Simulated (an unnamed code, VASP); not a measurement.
# TaSi2P4 (TaSi2P4 bilayer, AB) in two plane-wave programs, part 2 of 2

Aim: how closely do two programs agree when they are given the same cell, functional and k mesh? The cell is taken from a series of runs on this material, whose earlier steps may have relaxed, scaled, displaced or heated it; both programs get it as it stands.

VASP 6.6.1 and the unnamed code.

So far: Set-up; the unnamed code: single point, PBE with D3(BJ).

## Step 3: VASP: single point, PBE with D3(BJ)

Level of this step: PBE with D3(BJ); plane waves and PAW (P, Si, Ta_pv) (VASP).

The same cell, functional, mesh and smearing now go to VASP, with its own data sets.

Lines of VASP's logs that name or quote its potential files are left out.

Contents of INCAR:

```
SYSTEM = TaSi2P4
PREC = Accurate
ENCUT = 400
EDIFF = 1E-06
NELM = 120
ISMEAR = -1
SIGMA = 0.02585
LREAL = .FALSE.
ALGO = Normal
GGA = PE
IVDW = 12
NBANDS = 53
LASPH = .TRUE.
LORBIT = 11
LWAVE = .FALSE.
LCHARG = .FALSE.
ISIF = 2
LDIPOL = .TRUE.
IDIPOL = 3
DIPOL = 0.5 0.5 0.5
LVHAR = .TRUE.
GGA_COMPAT = .FALSE.
NELMDL = -8
KPAR = 4
```

Contents of POSCAR:

```
TaSi2P4
1.0
    3.4886956765      0.0000000000      0.0000000000
   -1.7443478382      3.0212990819      0.0000000000
    0.0000000000      0.0000000000     39.7622604741
P Si Ta
8 4 2
Direct
    0.0000000000      0.0000000000      0.2263452805
    0.3333333333      0.6666666667      0.3080787867
    0.3333333333      0.6666666667      0.3824163456
    0.0000000000      0.0000000000      0.4641012849
    0.3333333333      0.6666666667      0.5359181971
    0.6666666667      0.3333333333      0.6175939465
    0.6666666667      0.3333333333      0.6919189467
    0.3333333333      0.6666666667      0.7736547195
    0.3333333333      0.6666666667      0.2517906421
    0.3333333333      0.6666666667      0.4386600665
    0.6666666667      0.3333333333      0.5612855775
    0.6666666667      0.3333333333      0.7482061425
    0.0000000000      0.0000000000      0.3453219334
    0.3333333333      0.6666666667      0.6546924626
```

Contents of KPOINTS:

```
Automatic mesh
0
Gamma
18 18 1
0 0 0
```

The projector-augmented-wave data sets are P, Si and Ta_pv (PBE family, release 64).

Run with:

```sh
$ mpirun -np 4 vasp_std
```

Numbers of over 12 decimals in the logs are rounded to 6 here.

The program printed:

```text
[banner, memory and clock lines left out]
running    4 mpi-ranks, on    1 nodes
 distrk:  each k-point on    1 cores,    4 groups
 distr:  one band on    1 cores,    1 groups

 POSCAR found type information on POSCAR P SiTa
 POSCAR found :  3 types and      14 ions
 LDA part: xc-table for (Slater+PW92), standard interpolation
 POSCAR, INCAR and KPOINTS ok, starting setup
 FFT: planning ... GRIDC
 FFT: planning ... GRID_SOFT
 FFT: planning ... GRID
 WAVECAR not read
 entering main loop
       N       E                     dE             d eps       ncg     rms          rms(c)
DAV:   1     0.369440788589E+03    0.36944E+03   -0.30166E+04  4514   0.997E+02
DAV:   2    -0.630412863944E+02   -0.43248E+03   -0.41440E+03  4835   0.227E+02
DAV:   3    -0.948866400334E+02   -0.31845E+02   -0.31207E+02  5015   0.579E+01
DAV:   4    -0.962036725690E+02   -0.13170E+01   -0.13098E+01  5767   0.121E+01
DAV:   5    -0.962389674621E+02   -0.35295E-01   -0.35264E-01  5623   0.193E+00
DAV:   6    -0.962400283403E+02   -0.10609E-02   -0.10605E-02  5887   0.300E-01
DAV:   7    -0.962400612820E+02   -0.32942E-04   -0.32935E-04  5708   0.470E-02
DAV:   8    -0.962400623498E+02   -0.10677E-05   -0.10675E-05  4943   0.706E-03    0.279E+01
DAV:   9    -0.931215805289E+02    0.31185E+01   -0.94558E+00  4528   0.107E+01    0.135E+01
DAV:  10    -0.946762045914E+02   -0.15546E+01   -0.13198E+01  5688   0.120E+01    0.560E+00
DAV:  11    -0.142057467984E+03   -0.47381E+02   -0.17125E+02  6548   0.328E+01    0.238E+01
DAV:  12    -0.908570439516E+02    0.51200E+02   -0.27787E+02  6466   0.332E+01    0.562E+00
DAV:  13    -0.934960273699E+02   -0.26390E+01   -0.49272E+01  5052   0.147E+01    0.283E+00
DAV:  14    -0.928467322236E+02    0.64930E+00   -0.30596E+00  5060   0.749E+00    0.180E+00
[...]
DAV:  29    -0.926709574303E+02   -0.23111E-03   -0.36333E-04  5124   0.120E-01    0.224E-01
DAV:  30    -0.926709474518E+02    0.99785E-05   -0.15018E-04  4780   0.481E-02    0.241E-01
DAV:  31    -0.926709483077E+02   -0.85597E-06   -0.22830E-05  4892   0.125E-02    0.247E-01
DAV:  32    -0.926709402694E+02    0.80383E-05   -0.89163E-07  3332   0.480E-03    0.245E-01
DAV:  33    -0.926709241330E+02    0.16136E-04   -0.30853E-06  3628   0.586E-03    0.233E-01
DAV:  34    -0.926708684593E+02    0.55674E-04   -0.16429E-05  5068   0.238E-02    0.190E-01
DAV:  35    -0.926708427456E+02    0.25714E-04   -0.52341E-05  4700   0.258E-02    0.124E-01
DAV:  36    -0.926708421922E+02    0.55339E-06   -0.53059E-06  4460   0.782E-03
   1 F= -.97926676E+02 E0= -.97920929E+02  d E =-.114949E-01
```

From OUTCAR (step 3):

```text
ion  position               nearest neighbor table
   1  0.000  0.000  0.226-   9 2.25   9 2.25   9 2.25
   2  0.333  0.667  0.308-   9 2.24  13 2.50  13 2.50  13 2.50   3 2.96
   3  0.333  0.667  0.382-  10 2.24  13 2.50  13 2.50  13 2.50   2 2.96
   4  0.000  0.000  0.464-  10 2.25  10 2.25  10 2.25
   5  0.333  0.667  0.536-  11 2.25  11 2.25  11 2.25
   6  0.667  0.333  0.618-  11 2.24  14 2.50  14 2.50  14 2.50   7 2.96
   7  0.667  0.333  0.692-  12 2.24  14 2.50  14 2.50  14 2.50   6 2.96
   8  0.333  0.667  0.774-  12 2.25  12 2.25  12 2.25
   9  0.333  0.667  0.252-   2 2.24   1 2.25   1 2.25   1 2.25
  10  0.333  0.667  0.439-   3 2.24   4 2.25   4 2.25   4 2.25
  11  0.667  0.333  0.561-   6 2.24   5 2.25   5 2.25   5 2.25
  12  0.667  0.333  0.748-   7 2.24   8 2.25   8 2.25   8 2.25
  13  0.000  0.000  0.345-   3 2.50   3 2.50   3 2.50   2 2.50   2 2.50   2 2.50
  14  0.333  0.667  0.655-   6 2.50   6 2.50   6 2.50   7 2.50   7 2.50   7 2.50

  LATTYP: Found a hexagonal cell.
 ALAT       =     3.4886956765
 C/A-ratio  =    11.3974574343

 Subroutine GETGRP returns: Found  6 space group operations
 (whereof  6 operations were pure point group operations)

The static configuration has the point symmetry C_3v.

 Found     37 irreducible k-points:

   k-points           NKPTS =     37   k-points in BZ     NKDIM =     37   number of bands    NBANDS=     53

   dimension x,y,z NGX =    24 NGY =   24 NGZ =  270
   dimension x,y,z NGXF=    48 NGYF=   48 NGZF=  540

   ENCUT  =  400.0 eV  29.40 Ry    5.42 a.u.   5.69  5.69 64.84*2*pi/ulx,y,z

   NELECT =      78.0000    total number of electrons

 k-points in reciprocal lattice and weights: Automatic mesh
   0.00000000  0.00000000  0.00000000       0.003
   0.05555556  0.00000000  0.00000000       0.019
   0.11111111  0.00000000  0.00000000       0.019
   0.16666667 -0.00000000  0.00000000       0.019
   0.22222222 -0.00000000  0.00000000       0.019
   0.27777778  0.00000000  0.00000000       0.019
   0.33333333  0.00000000  0.00000000       0.019
   0.38888889 -0.00000000  0.00000000       0.019
   0.44444444 -0.00000000  0.00000000       0.019
[...]
0.33333333  0.27777778  0.00000000       0.037
   0.33333333  0.33333333  0.00000000       0.006

 dipolmoment           0.000000      0.000000     -0.001371 electrons x Angstroem

 average (electrostatic) potential at core
       1 -86.5222       2 -86.1884       3 -86.2235       4 -86.7059       5 -86.6888
       6 -86.2287       7 -86.1945       8 -86.5322       9 -88.0048      10 -88.1372
      11 -88.1091      12 -88.0422      13 -40.7732      14 -40.7672

 E-fermi :   1.6283

 k-point     1 :       0.0000    0.0000    0.0000
  band No.  band energies     occupation
    ...
     34       1.0459      2.00000
     35       1.2370      2.00000
     36       1.2370      2.00000
     37       1.2482      2.00000
     38       1.2482      2.00000
     39       1.8783      0.00013
     40       2.3157      0.00000
     41       4.5216      0.00000
     42       4.5216      0.00000
     43       4.5817      0.00000
    ...

 k-point     2 :       0.0556    0.0000    0.0000
  band No.  band energies     occupation
    ...
     34       0.9704      2.00000
     35       1.1691      2.00000
     36       1.1815      2.00000
     37       1.1854      2.00000
     38       1.2250      2.00000
     39       1.9106      0.00004
     40       2.2855      0.00000
     41       4.4576      0.00000
     42       4.4889      0.00000
     43       4.5719      0.00000
    ...

 k-point     3 :       0.1111    0.0000    0.0000
  band No.  band energies     occupation
    ...
     34       0.7792      2.00000
     35       0.9878      2.00000
     36       1.0025      2.00000
     37       1.0155      2.00000
     38       1.1470      2.00000
     39       1.9159      0.00003
     40       2.1614      0.00000
     41       4.2062      0.00000
     42       4.2957      0.00000
     43       4.3145      0.00000
    ...

 Edisp (eV)   -5.25583

  Total      -0.12873    -0.12873    -0.25647    -0.00000     0.00000     0.00000
  in kB      -0.49210    -0.49210    -0.98044    -0.00000     0.00000     0.00000
  external pressure =       -0.65 kB  Pullay stress =        0.00 kB

  energy-cutoff  :      400.00
  volume of cell :      419.11
      direct lattice vectors                 reciprocal lattice vectors
     3.488695676  0.000000000  0.000000000     0.286640078  0.165491726  0.000000000
    -1.744347838  3.021299082  0.000000000     0.000000000  0.330983452  0.000000000
     0.000000000  0.000000000 39.762260474     0.000000000  0.000000000  0.025149476

 POSITION                                       TOTAL-FORCE (eV/Angst)
 -----------------------------------------------------------------------------------
      0.00000      0.00000      9.00000         0.000000      0.000000      0.034928
     -0.00000      2.01420     12.24991        -0.000000     -0.000000     -0.012132
     -0.00000      2.01420     15.20574         0.000000     -0.000000      0.023441
      0.00000      0.00000     18.45372         0.000000      0.000000     -0.029326
     -0.00000      2.01420     21.30932        -0.000000      0.000000      0.030040
      1.74435      1.00710     24.55693        -0.000000      0.000000     -0.021525
      1.74435      1.00710     27.51226         0.000000     -0.000000      0.026917
     -0.00000      2.01420     30.76226         0.000000     -0.000000     -0.018150
     -0.00000      2.01420     10.01177        -0.000000      0.000000     -0.027628
     -0.00000      2.01420     17.44212         0.000000      0.000000      0.011590
      1.74435      1.00710     22.31798        -0.000000      0.000000     -0.008508
      1.74435      1.00710     29.75037         0.000000      0.000000     -0.003980
      0.00000      0.00000     13.73078         0.000000      0.000000     -0.003028
     -0.00000      2.01420     26.03205        -0.000000      0.000000     -0.002638
 -----------------------------------------------------------------------------------
    total drift:                                0.000000     -0.000000     -0.006155

  FREE ENERGIE OF THE ION-ELECTRON SYSTEM (eV)
  ---------------------------------------------------
  free  energy   TOTEN  =       -97.9266759734 eV

  energy  without entropy=      -97.9151811160  energy(sigma->0) =      -97.92092854

 vacuum level on the upper side and lower side of the slab         7.061         7.085

 total charge
# of ion       s       p       d       tot
------------------------------------------
    1        1.064   1.479   0.000   2.543
    2        1.021   1.548   0.000   2.570
    3        1.022   1.549   0.000   2.571
    4        1.065   1.476   0.000   2.541
    5        1.066   1.477   0.000   2.543
    6        1.023   1.549   0.000   2.572
    7        1.021   1.549   0.000   2.570
    8        1.064   1.480   0.000   2.543
    9        0.742   0.893   0.000   1.636
   10        0.744   0.894   0.000   1.638
   11        0.745   0.895   0.000   1.640
   12        0.743   0.895   0.000   1.638
   13        0.302   6.201   2.391   8.893
   14        0.301   6.200   2.388   8.890
--------------------------------------------------
tot         11.922  28.086   4.779  44.787

[... 3 further parts left out ...]
```

## Step 4: Differences

Known differences besides the potentials themselves: the data sets hold 82 valence electrons in the unnamed code (on its default PAW (the set named soft_2) files) and 78 in VASP; the cutoff is 420 eV in the unnamed code and 400 eV in VASP. Total energies have different zeros and are not compared.

Both answers:

```csv
quantity,unnamed code,VASP,difference
"work function, lower of the two faces (eV)",5.42,5.43,-0.01
"work function, higher of the two faces (eV)",5.43,5.46,-0.03
```

VASP's last cycles still show a density residual of 1e-02, so its state may not be settled. Where the cell holds vacuum, a pressure given here is an average over it and none of the material.

## Step 5: What came out

```
difference in work function, higher of the two faces (single point, PBE with D3(BJ)) : -0.029 eV
```

In words: The difference in work function, higher of the two faces is -0.029 eV (single point, PBE with D3(BJ)). The data sets hold unlike numbers of valence electrons (82 in the unnamed code and 78 in VASP), so part of the differences may come from the potentials. Such differences can come from data sets, numerical settings and the points named under the comparisons, not from the functional's error against experiment.

## Going back: the electronic cycle stopped too early

The electronic cycle of VASP's single point in step 3 ended like this:

```text
DAV:  34    -0.926708684593E+02    0.55674E-04   -0.16429E-05  5068   0.238E-02    0.190E-01
DAV:  35    -0.926708427456E+02    0.25714E-04   -0.52341E-05  4700   0.258E-02    0.124E-01
DAV:  36    -0.926708421922E+02    0.55339E-06   -0.53059E-06  4460   0.782E-03
```

It met EDIFF = 1e-06 eV while the density's residual, rms(c) in the last column, was still 0.012. EDIFF only tests the change in energy from one step to the next, and that can pause while the density is still moving.

The rerun has a tighter EDIFF. Changes to INCAR:

```diff
-EDIFF = 1E-06
+EDIFF = 1E-09
-NELM = 120
+NELM = 300
-KPAR = 4
+KPAR = 8
```

KPAR shares the k points among the ranks. Started by `mpirun -np 8 vasp_std`, it ends with:

```text
DAV:  63    -0.926707949159E+02   -0.46561E-07   -0.53282E-10  3013   0.566E-05    0.277E-04
DAV:  64    -0.926707949277E+02   -0.11825E-07   -0.47325E-10  2797   0.732E-05    0.181E-04
DAV:  65    -0.926707949281E+02   -0.34470E-09   -0.89350E-11  2499   0.379E-05
   1 F= -.97926629E+02 E0= -.97920874E+02  d E =-.115091E-01
```

The runs side by side:

| run | EDIFF (eV) | last rms(c) | energy (eV) | largest force (eV/Å) | work function, upper face (eV) | work function, lower face (eV) |
| --- | --- | --- | --- | --- | --- | --- |
| first run | 1e-06 | 1.2e-02 | -97.9209 | 0.035 | 5.433 | 5.457 |
| the same again | 1e-06 | 1.2e-02 | -97.9209 | 0.035 | 5.433 | 5.457 |
| test | 1e-08 | 2.0e-04 | -97.9209 | 0.029 | 5.417 | 5.411 |
| rerun | 1e-09 | 1.8e-05 | -97.9209 | 0.029 | 5.417 | 5.411 |

The last two rows agree within 0.001 eV and 0.001 eV/Å, so these results are converged in this setting to about that. The first run was on 4 MPI ranks of AMD EPYC 7R43 (Zen 3), shared host. The new runs used another build of VASP 6.6.1, on 8 MPI ranks of AMD EPYC (Zen 4) in a virtual machine, shared host.

The work function at the lower face goes from 5.457 to 5.411 eV (-0.8 %). Single force components change by up to 0.019 eV/Å. These values supersede the first ones. Other numbers and conclusions above still rest on the first settings, and may be off too.

Beside the unnamed code, whose run is unchanged (differences are the unnamed code less VASP):

| quantity | unnamed code | VASP, first | VASP, rerun | difference, first | difference, rerun |
| --- | --- | --- | --- | --- | --- |
| work function, upper face (eV) | 5.428 | 5.433 | 5.417 | -0.005 | +0.011 |
| work function, lower face (eV) | 5.422 | 5.457 | 5.411 | -0.034 | +0.012 |

The rerun lies closer to the unnamed code in some rows, and farther from it in others.

[Lines on the potential files, build, host, timing and source positions are cut from VASP's logs without a mark.]

[Logs are printed without paths, hosts, clocks, repeated set-up lines and the standing remarks that a program may print on its own settings, such as how far it seeks lower states.]

[Hosts, paths, dates, database ids (printed as entryN), source tags and the programs' standing remarks are cut or masked in the printed files.]

[VASP runs that did not converge can be left out without a line of their own.]
